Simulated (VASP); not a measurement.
# MgGaC4N4 (P-43m) in VASP: notebook, part 2 of 2

VASP 6.6.1.

**3. Single point, PBE**

This run uses another cell than the first one, of 21.38 Å³/atom.

The input, INCAR:

```
SYSTEM = MgGaC4N4
PREC = Accurate
ENCUT = 750
EDIFF = 1E-6
ISMEAR = 0
SIGMA = 0.1
LREAL = .False.
LASPH = .True.
NELM = 120
ALGO = Normal
ISIF = 2
LWAVE = .False.
LCHARG = .False.
GGA = PE
NBANDS = 40
GGA_COMPAT = .False.
```

The input, KPOINTS:

```
regular mesh
0
Gamma
  4 4 4
  0 0 0
```

The input, POSCAR:

```
MgGaC4N4
1.0
    5.9798653848      0.0000000000      0.0000000000
    0.0000000000      5.9798653848      0.0000000000
    0.0000000000      0.0000000000      5.9798653848
Mg Ga C N
1 1 4 4
Direct
    0.5000000000      0.5000000000      0.5000000000
    0.0000000000      0.0000000000      0.0000000000
    0.1897925493      0.1897925493      0.1897925493
    0.1897925493      0.8102074507      0.8102074507
    0.8102074507      0.1897925493      0.8102074507
    0.8102074507      0.8102074507      0.1897925493
    0.3029581438      0.3029581438      0.3029581438
    0.3029581438      0.6970418562      0.6970418562
    0.6970418562      0.3029581438      0.6970418562
    0.6970418562      0.6970418562      0.3029581438
```

Potentials or basis: VASP PAW PBE potentials, release 64 (Mg_sv, Ga_d, C, N).

Run with:

```console
$ cat potpaw_PBE.64/Mg_sv/POTCAR potpaw_PBE.64/Ga_d/POTCAR potpaw_PBE.64/C/POTCAR potpaw_PBE.64/N/POTCAR > POTCAR
$ mpirun -np 1 vasp_std > vasp.out
```

OUTCAR:

```text
SYSTEM = MgGaC4N4
   PREC = Accurate
   ENCUT = 750
   EDIFF = 1E-6
   ISMEAR = 0
   LREAL = .False.
   LASPH = .True.
   NELM = 120
   ISIF = 2
   GGA = PE

 ion  position               nearest neighbor table
   1  0.500  0.500  0.500-
   2  0.000  0.000  0.000-   3 1.97   4 1.97   5 1.97   6 1.97
   3  0.190  0.190  0.190-   7 1.17   2 1.97
   4  0.190  0.810  0.810-   8 1.17   2 1.97
   5  0.810  0.190  0.810-   9 1.17   2 1.97
   6  0.810  0.810  0.190-  10 1.17   2 1.97
   7  0.303  0.303  0.303-   3 1.17
   8  0.303  0.697  0.697-   4 1.17
   9  0.697  0.303  0.697-   5 1.17
  10  0.697  0.697  0.303-   6 1.17

  LATTYP: Found a simple cubic cell.
 ALAT       =     5.9798653848

  Lattice vectors:

 A1 = (   5.9798653848,   0.0000000000,   0.0000000000)
 A2 = (   0.0000000000,   5.9798653848,   0.0000000000)
 A3 = (   0.0000000000,   0.0000000000,   5.9798653848)

Analysis of symmetry for initial positions (statically):
=====================================================================
 Subroutine PRICEL returns:
 Original cell was already a primitive cell.

 Routine SETGRP: Setting up the symmetry group for a
 simple cubic supercell.

 Subroutine GETGRP returns: Found 24 space group operations
 (whereof 24 operations were pure point group operations)
 out of a pool of 48 trial point group operations.

The static configuration has the point symmetry T_d .

Analysis of symmetry for dynamics (positions and initial velocities):
=====================================================================
 Subroutine PRICEL returns:
 Original cell was already a primitive cell.

 Routine SETGRP: Setting up the symmetry group for a
 simple cubic supercell.

 Subroutine GETGRP returns: Found 24 space group operations
 (whereof 24 operations were pure point group operations)
 out of a pool of 48 trial point group operations.

The dynamic configuration has the point symmetry T_d .

 Subroutine INISYM returns: Found 24 space group operations
 (whereof 24 operations are pure point group operations),
 and found     1 'primitive' translations

----------------------------------------------------------------------------------------

                                     Primitive cell

  volume of cell :     213.8328

  direct lattice vectors                    reciprocal lattice vectors
     5.979865385  0.000000000  0.000000000     0.167227845  0.000000000  0.000000000
     0.000000000  5.979865385  0.000000000     0.000000000  0.167227845  0.000000000
     0.000000000  0.000000000  5.979865385     0.000000000  0.000000000  0.167227845

  length of vectors
     5.979865385  5.979865385  5.979865385     0.167227845  0.167227845  0.167227845

  position of ions in fractional coordinates (direct lattice)
     0.500000000  0.500000000  0.500000000
     0.000000000  0.000000000  0.000000000
     0.189792549  0.189792549  0.189792549
     0.189792549  0.810207451  0.810207451
     0.810207451  0.189792549  0.810207451
     0.810207451  0.810207451  0.189792549
     0.302958144  0.302958144  0.302958144
     0.302958144  0.697041856  0.697041856
[... 49 lines left out ...]
  0.500000  0.500000  0.000000      3.000000
  0.250000  0.250000  0.250000      8.000000
  0.500000  0.250000  0.250000     12.000000
  0.500000  0.500000  0.250000      6.000000
  0.500000  0.500000  0.500000      1.000000
   k-points           NKPTS =     10   k-points in BZ     NKDIM =     10   number of bands    NBANDS=     40
   number of dos      NEDOS =    301   number of ions     NIONS =     10
   total plane-waves  NPLWV = 157464
   dimension x,y,z NGX =    54 NGY =   54 NGZ =   54
   dimension x,y,z NGXF=   108 NGYF=  108 NGZF=  108
   ions per type =               1   1   4   4
   NGX,Y,Z   is equivalent  to a cutoff of  15.01, 15.01, 15.01 a.u.
   NGXF,Y,Z  is equivalent  to a cutoff of  30.03, 30.03, 30.03 a.u.
 SYSTEM =  MgGaC4N4
   PREC   = accura    normal or accurate (medium, high low for compatibility)
   ISTART =      0    job   : 0-new  1-cont  2-samecut
   ICHARG =      2    charge: 1-file 2-atom 10-const
   ISPIN  =      1    spin polarized calculation?
   LNONCOLLINEAR =      F non collinear calculations
   LSORBIT =      F    spin-orbit coupling
   LASPH  =      T    aspherical Exc in radial PAW
   ENCUT  =  750.0 eV  55.12 Ry    7.42 a.u.  13.35 13.35 13.35*2*pi/ulx,y,z
   NELM   =    120;   NELMIN=  2; NELMDL= -5     # of ELM steps
   EDIFF  = 0.1E-05   stopping-criterion for ELM
   LREAL  =      F    real-space projection
   EDIFFG = 0.1E-04   stopping-criterion for IOM
   NSW    =      0    number of steps for IOM
   IBRION =     -1    ionic relax: 0-MD 1-quasi-New 2-CG
   NFREE  =      0    steps in history (QN), initial steepest desc. (CG)
   ISIF   =      2    stress and relaxation
   ISYM   =      2    0-nonsym 1-usesym 2-fastsym
   POTIM  = 0.5000    time-step for ionic-motion
   TEBEG  =    0.0;   TEEND  =   0.0 temperature during run
   PSTRESS=    0.0 pullay stress
   NELECT =      59.0000    total number of electrons
   NUPDOWN=      -1.0000    fix difference up-down
   EMIN   =  10.00;   EMAX   =-10.00  energy-range for DOS
   EFERMI =   0.00;   METHOD = LEGACY
   ISMEAR =     0;   SIGMA  =   0.10  broadening in eV -4-tet -1-fermi 0-gaus
   EFERMI_NEDOS =   21; number of points for ismear=-14 and -15
   IALGO  =     38    algorithm
   IMIX   =      4    mixing-type and parameters
     AMIX     =   0.40;   BMIX     =  1.00
     AMIX_MAG =   1.60;   BMIX_MAG =  1.00
  volume/ion in A,a.u.               =      21.38       144.30
  Fermi-wavevector in a.u.,A,eV,Ry     =   1.065780  2.014032 15.454671  1.135886
  Thomas-Fermi vector in A             =   2.201342
   LORBIT       =      0    0 simple, 1 ext, 2 COOP (PROOUT), +10 PAW based schemes
   GGA     = PE    functional components
   LHFCALC =     F    Hartree Fock is set to
   AEXX    =    0.0000 exact exchange contribution
   IVDW    =     0    specifies the selected vdW correction
   LEPSILON=     F    determine dielectric tensor
   LRPA    =     F    only Hartree local field effects (RPA)
 non-spin polarized calculation
 Gauss-broadening in eV      SIGMA  =   0.10
  energy-cutoff  :      750.00
  volume of cell :      213.83
 maximum number of plane-waves:     10026
 NGX is ok and might be reduce to    54
   NGX = 27   NGY = 27   NGZ = 27

 number of electron      59.0000013 magnetization

 Free energy of the ion-electron system (eV)
  ---------------------------------------------------
  ext. energy  EPLUGINS =         0.00000000
  ---------------------------------------------------
  free energy    TOTEN  =       -72.54989106 eV

  energy without entropy =      -72.50169715  energy(sigma->0) =      -72.52579411

 E-fermi :   1.8051     XC(G=0):  -6.9133

 val. band max:        1.7972273490   @ k =   0.2500   0.2500   0.2500
 cond. band min:       1.8759711202   @ k =   0.2500   0.2500   0.0000
 fundamental gap:      0.0787437712
 Fermi energy:         1.8051366643

 k-point     1 :       0.0000    0.0000    0.0000
  band No.  band energies     occupation
      1     -75.3509      2.00000
      2     -42.1154      2.00000
      3     -42.1154      2.00000
      4     -42.1154      2.00000
      5     -18.7646      2.00000
      6     -18.6551      2.00000
[... 419 lines left out ...]
     39       5.6057      0.00000
     40       5.6057      0.00000

------------------------ aborting loop because EDIFF is reached ----------------------------------------

  FORCE on cell =-STRESS in cart. coord.  units (eV):
  Direction    XX          YY          ZZ          XY          YZ          ZX
  --------------------------------------------------------------------------------------
  -------------------------------------------------------------------------------------
  Total        0.5338733      0.5338733      0.5338733     -0.0000000     -0.0000000      0.0000000
  in kB        4.0001342      4.0001342      4.0001342     -0.0000000     -0.0000000      0.0000000
  external PRESSURE =       4.0001342 kB  Pullay stress =       0.0000000 kB

 VOLUME and BASIS-vectors are now :
 -----------------------------------------------------------------------------
  energy-cutoff  :      750.00
  volume of cell :      213.83
      direct lattice vectors                 reciprocal lattice vectors
     5.979865385  0.000000000  0.000000000     0.167227845  0.000000000  0.000000000
     0.000000000  5.979865385  0.000000000     0.000000000  0.167227845  0.000000000
     0.000000000  0.000000000  5.979865385     0.000000000  0.000000000  0.167227845

 POSITION                                       TOTAL-FORCE (eV/Angst)
 -----------------------------------------------------------------------------------
      2.98993      2.98993      2.98993         0.000000      0.000000      0.000000
      0.00000      0.00000      0.00000         0.000000      0.000000      0.000000
      1.13493      1.13493      1.13493        -0.188446     -0.188446     -0.188446
      1.13493      4.84493      4.84493        -0.188446      0.188446      0.188446
      4.84493      1.13493      4.84493         0.188446     -0.188446      0.188446
      4.84493      4.84493      1.13493         0.188446      0.188446     -0.188446
      1.81165      1.81165      1.81165         0.193839      0.193839      0.193839
      1.81165      4.16822      4.16822         0.193839     -0.193839     -0.193839
      4.16822      1.81165      4.16822        -0.193839      0.193839     -0.193839
      4.16822      4.16822      1.81165        -0.193839     -0.193839      0.193839
 -----------------------------------------------------------------------------------
    total drift:                                0.000000      0.000000     -0.000000

  FREE ENERGIE OF THE ION-ELECTRON SYSTEM (eV)
  ---------------------------------------------------
  free  energy   TOTEN  =       -72.5498910640 eV

  energy  without entropy=      -72.5016971485  energy(sigma->0) =      -72.52579411
```

Wall time 2.3 min (1 thread of Intel Xeon Platinum 8488C (Sapphire Rapids), shared host); peak memory 0.49 GiB.

Results:

* Free energy: -72.5499 eV
* Pressure: 0.4 GPa
* Largest force: 0.336 eV/Å
* Band gap on the k mesh: zero (an odd number of electrons rules out a gap without spin polarisation)

Forces on the atoms (eV/Å):
```
Mg   0.000  0.000  0.000
Ga   0.000  0.000  0.000
C   -0.188 -0.188 -0.188
C   -0.188  0.188  0.188
C    0.188 -0.188  0.188
C    0.188  0.188 -0.188
N    0.194  0.194  0.194
N    0.194 -0.194 -0.194
N   -0.194  0.194 -0.194
N   -0.194 -0.194  0.194
```

**4. Single point, PBE**

This run uses another cell than the first one, of 21.46 Å³/atom.

The input, INCAR:

```
SYSTEM = MgGaC4N4
PREC     = Accurate       ! precision mode
ENCUT    = 600            ! plane-wave cutoff, eV
EDIFF    = 1E-6           ! SCF threshold, eV
ISMEAR   = 0              ! smearing method
SIGMA    = 0.1            ! smearing width, eV
LREAL    = .False.        ! projectors in reciprocal space
LASPH    = .True.         ! aspherical terms in the spheres
NELM     = 120            ! most SCF steps
ALGO     = Normal         ! electronic algorithm
ISIF     = 2              ! what is computed and relaxed
LWAVE    = .False.        ! write WAVECAR
LCHARG   = .True.         ! write CHGCAR
GGA      = PE             ! functional
LELF     = .True.         ! ELF
LVHAR    = .True.       
NBANDS   = 40             ! bands
GGA_COMPAT= .False.
```

The input, KPOINTS:

```
regular mesh
0
Gamma
  6 6 6
  0 0 0
```

The input, POSCAR:

```
MgGaC4N4
1.0
    5.9872534318      0.0000000000      0.0000000000
    0.0000000000      5.9872534318      0.0000000000
    0.0000000000      0.0000000000      5.9872534318
Mg Ga C N
1 1 4 4
Direct
    0.5000000000      0.5000000000      0.5000000000
    0.0000000000      0.0000000000      0.0000000000
    0.1900205000      0.1900205000      0.1900205000
    0.1900205000      0.8099795000      0.8099795000
    0.8099795000      0.1900205000      0.8099795000
    0.8099795000      0.8099795000      0.1900205000
    0.3030548138      0.3030548138      0.3030548138
    0.3030548138      0.6969451862      0.6969451862
    0.6969451862      0.3030548138      0.6969451862
    0.6969451862      0.6969451862      0.3030548138
```

Potentials or basis: VASP PAW PBE potentials, release 64 (Mg_sv, Ga_d, C, N).

Run with:

```console
$ cat potpaw_PBE.64/Mg_sv/POTCAR potpaw_PBE.64/Ga_d/POTCAR potpaw_PBE.64/C/POTCAR potpaw_PBE.64/N/POTCAR > POTCAR
$ mpirun -np 1 vasp_std > vasp.out
```

OUTCAR:

```text
SYSTEM = MgGaC4N4
   PREC = Accurate
   ENCUT = 600
   EDIFF = 1E-6
   ISMEAR = 0
   LREAL = .False.
   LASPH = .True.
   NELM = 120
   ISIF = 2
   GGA = PE

 ion  position               nearest neighbor table
   1  0.500  0.500  0.500-
   2  0.000  0.000  0.000-   3 1.97   4 1.97   5 1.97   6 1.97
   3  0.190  0.190  0.190-   7 1.17   2 1.97
   4  0.190  0.810  0.810-   8 1.17   2 1.97
   5  0.810  0.190  0.810-   9 1.17   2 1.97
   6  0.810  0.810  0.190-  10 1.17   2 1.97
   7  0.303  0.303  0.303-   3 1.17
   8  0.303  0.697  0.697-   4 1.17
   9  0.697  0.303  0.697-   5 1.17
  10  0.697  0.697  0.303-   6 1.17

  LATTYP: Found a simple cubic cell.
 ALAT       =     5.9872534318

  Lattice vectors:

 A1 = (   5.9872534318,   0.0000000000,   0.0000000000)
 A2 = (   0.0000000000,   5.9872534318,   0.0000000000)
 A3 = (   0.0000000000,   0.0000000000,   5.9872534318)

Analysis of symmetry for initial positions (statically):
[... 194 lines left out ...]
      1     -75.3734      2.00000
      2     -42.1402      2.00000
      3     -42.1402      2.00000
      4     -42.1402      2.00000
      5     -18.7762      2.00000
      6     -18.6681      2.00000
[... 849 lines left out ...]
     39       5.5782      0.00000
     40       5.5782      0.00000

------------------------ aborting loop because EDIFF is reached ----------------------------------------

  FORCE on cell =-STRESS in cart. coord.  units (eV):
  Direction    XX          YY          ZZ          XY          YZ          ZX
  --------------------------------------------------------------------------------------
  -------------------------------------------------------------------------------------
  Total        0.3184802      0.3184802      0.3184802     -0.0000000     -0.0000000      0.0000000
  in kB        2.3774426      2.3774426      2.3774426     -0.0000000     -0.0000000      0.0000000
  external PRESSURE =       2.3774426 kB  Pullay stress =       0.0000000 kB

 VOLUME and BASIS-vectors are now :
 -----------------------------------------------------------------------------
  energy-cutoff  :      600.00
  volume of cell :      214.63
      direct lattice vectors                 reciprocal lattice vectors
     5.987253432  0.000000000  0.000000000     0.167021492  0.000000000  0.000000000
     0.000000000  5.987253432  0.000000000     0.000000000  0.167021492  0.000000000
     0.000000000  0.000000000  5.987253432     0.000000000  0.000000000  0.167021492

 POSITION                                       TOTAL-FORCE (eV/Angst)
 -----------------------------------------------------------------------------------
      2.99363      2.99363      2.99363         0.000000      0.000000      0.000000
      0.00000      0.00000      0.00000         0.000000      0.000000      0.000000
      1.13770      1.13770      1.13770        -0.220291     -0.220291     -0.220291
      1.13770      4.84955      4.84955        -0.220291      0.220291      0.220291
      4.84955      1.13770      4.84955         0.220291     -0.220291      0.220291
      4.84955      4.84955      1.13770         0.220291      0.220291     -0.220291
      1.81447      1.81447      1.81447         0.192355      0.192355      0.192355
      1.81447      4.17279      4.17279         0.192355     -0.192355     -0.192355
      4.17279      1.81447      4.17279        -0.192355      0.192355     -0.192355
      4.17279      4.17279      1.81447        -0.192355     -0.192355      0.192355
 -----------------------------------------------------------------------------------
    total drift:                               -0.000000     -0.000000      0.000000

  FREE ENERGIE OF THE ION-ELECTRON SYSTEM (eV)
  ---------------------------------------------------
  free  energy   TOTEN  =       -72.5395263160 eV

  energy  without entropy=      -72.4920553302  energy(sigma->0) =      -72.51579082
```

OSZICAR:

```text
N       E                     dE             d eps       ncg     rms          rms(c)
DAV:   1     0.590052155740E+03    0.59005E+03   -0.30920E+04  1824   0.165E+03
DAV:   2     0.861938316516E+01   -0.58143E+03   -0.55429E+03  1928   0.455E+02
DAV:   3    -0.743402882557E+02   -0.82960E+02   -0.81923E+02  2256   0.153E+02
DAV:   4    -0.804876444100E+02   -0.61474E+01   -0.60663E+01  2520   0.403E+01
DAV:   5    -0.811889027428E+02   -0.70126E+00   -0.70043E+00  2392   0.655E+00    0.174E+01
DAV:   6    -0.734605600635E+02    0.77283E+01   -0.19513E+01  2232   0.319E+01    0.887E+00
DAV:   7    -0.725982889664E+02    0.86227E+00   -0.33763E+00  2016   0.899E+00    0.470E+00
DAV:   8    -0.725363716390E+02    0.61917E-01   -0.98126E-01  2448   0.451E+00    0.188E+00
DAV:   9    -0.725381368204E+02   -0.17652E-02   -0.99270E-02  2128   0.179E+00    0.619E-01
DAV:  10    -0.725379590356E+02    0.17778E-03   -0.15488E-02  2032   0.779E-01    0.152E-01
DAV:  11    -0.725391253571E+02   -0.11663E-02   -0.29564E-03  2376   0.351E-01    0.103E-01
DAV:  12    -0.725395036505E+02   -0.37829E-03   -0.58736E-04  1840   0.128E-01    0.183E-02
DAV:  13    -0.725395177304E+02   -0.14080E-04   -0.56696E-05  2704   0.527E-02    0.716E-03
DAV:  14    -0.725395262488E+02   -0.85183E-05   -0.12885E-05  1784   0.186E-02    0.344E-03
DAV:  15    -0.725395263160E+02   -0.67209E-07   -0.94718E-07  1624   0.977E-03
   1 F= -.72539526E+02 E0= -.72515791E+02  d E =-.474710E-01
```

stdout:

```text
POSCAR found type information on POSCAR MgGaC N
 POSCAR found :  4 types and      10 ions
 scaLAPACK will be used
 LDA part: xc-table for (Slater+PW92), standard interpolation
 POSCAR, INCAR and KPOINTS ok, starting setup
 FFT: planning ... GRIDC
 FFT: planning ... GRID_SOFT
 FFT: planning ... GRID
 WAVECAR not read
 entering main loop
```

It took 3.7 min on 1 thread of Intel Xeon Platinum 8488C (Sapphire Rapids), shared host; peak memory 0.45 GiB.

Results:

```
Free energy            : -72.5395 eV
Pressure               : 0.2 GPa
Largest force          : 0.382 eV/Å
Band gap on the k mesh : zero (an odd number of electrons rules out a gap without spin polarisation)
```

Forces on the atoms (eV/Å):
```
Mg   0.000  0.000  0.000
Ga   0.000  0.000  0.000
C   -0.220 -0.220 -0.220
C   -0.220  0.220  0.220
C    0.220 -0.220  0.220
C    0.220  0.220 -0.220
N    0.192  0.192  0.192
N    0.192 -0.192 -0.192
N   -0.192  0.192 -0.192
N   -0.192 -0.192  0.192
```

Caveat: the cutoff is under 1.25 times the usual one of these potentials, so pressure, stress and relaxed cells hold a basis-set (Pulay) error.

**5. Overview**

| cell | k mesh | cutoff (eV) | mended | gap on the mesh (eV) | pressure (GPa) | largest force (eV/Å) |
| --- | --- | --- | --- | --- | --- | --- |
| a = 5.936 Å, 10 atoms, atomic positions A | 4 × 4 × 4 | 750 | yes | none | 2.4 | 0.88 |
| a = 5.980 Å, 10 atoms, atomic positions B | 4 × 4 × 4 | 750 | yes | none | 0.4 | 0.34 |
| a = 5.987 Å, 10 atoms, atomic positions B | 6 × 6 × 6 | 600 | - | none | 0.2 | 0.38 |

Alike in all rows: task single point; level PBE; potentials or basis VASP PAW PBE potentials, release 64 (Mg_sv, Ga_d, C, N); no spin polarisation; smearing gaussian 0.1 eV.

Caveats: the cutoff is under 1.25 times the usual one of these potentials, so pressure, stress and relaxed cells hold a basis-set (Pulay) error (at least some runs).

Absolute energies hang on the potentials; compare differences alone.

The «fundamental gap» in VASP's log is the distance between the sampled levels on either side of the Fermi energy, which even a metal has on a finite mesh.

A second look at the settings:

A setting needs another look in one of the VASP runs behind these results (MgGaC4N4, PBE, 6×6×6 mesh, Mg_sv Ga_d). ENCUT = 600 eV leaves little margin over the default cutoff (ENMAX) of the Mg_sv potential. An incomplete basis shows most in the stress, where it acts as a false pressure (Pulay stress), and so also in a relaxed cell. The usual choice for stresses is about 1.3 times the largest ENMAX.

So the calculation was run again with this line in the INCAR, and nothing else changed:

```
ENCUT = 650
```

|  | first run | second run |
| --- | --- | --- |
| pressure (GPa) | 0.24 | 0.18 |
| largest force on an atom (eV/Å) | 0.382 | 0.380 |

Here the changes are small in absolute terms, which could only be known by checking.

Both runs used VASP 6.6.1, the later one in a build with local bug fixes that don't change this comparison. The second took 155 s on one core of an Intel Xeon 6975P-C, on a shared host.
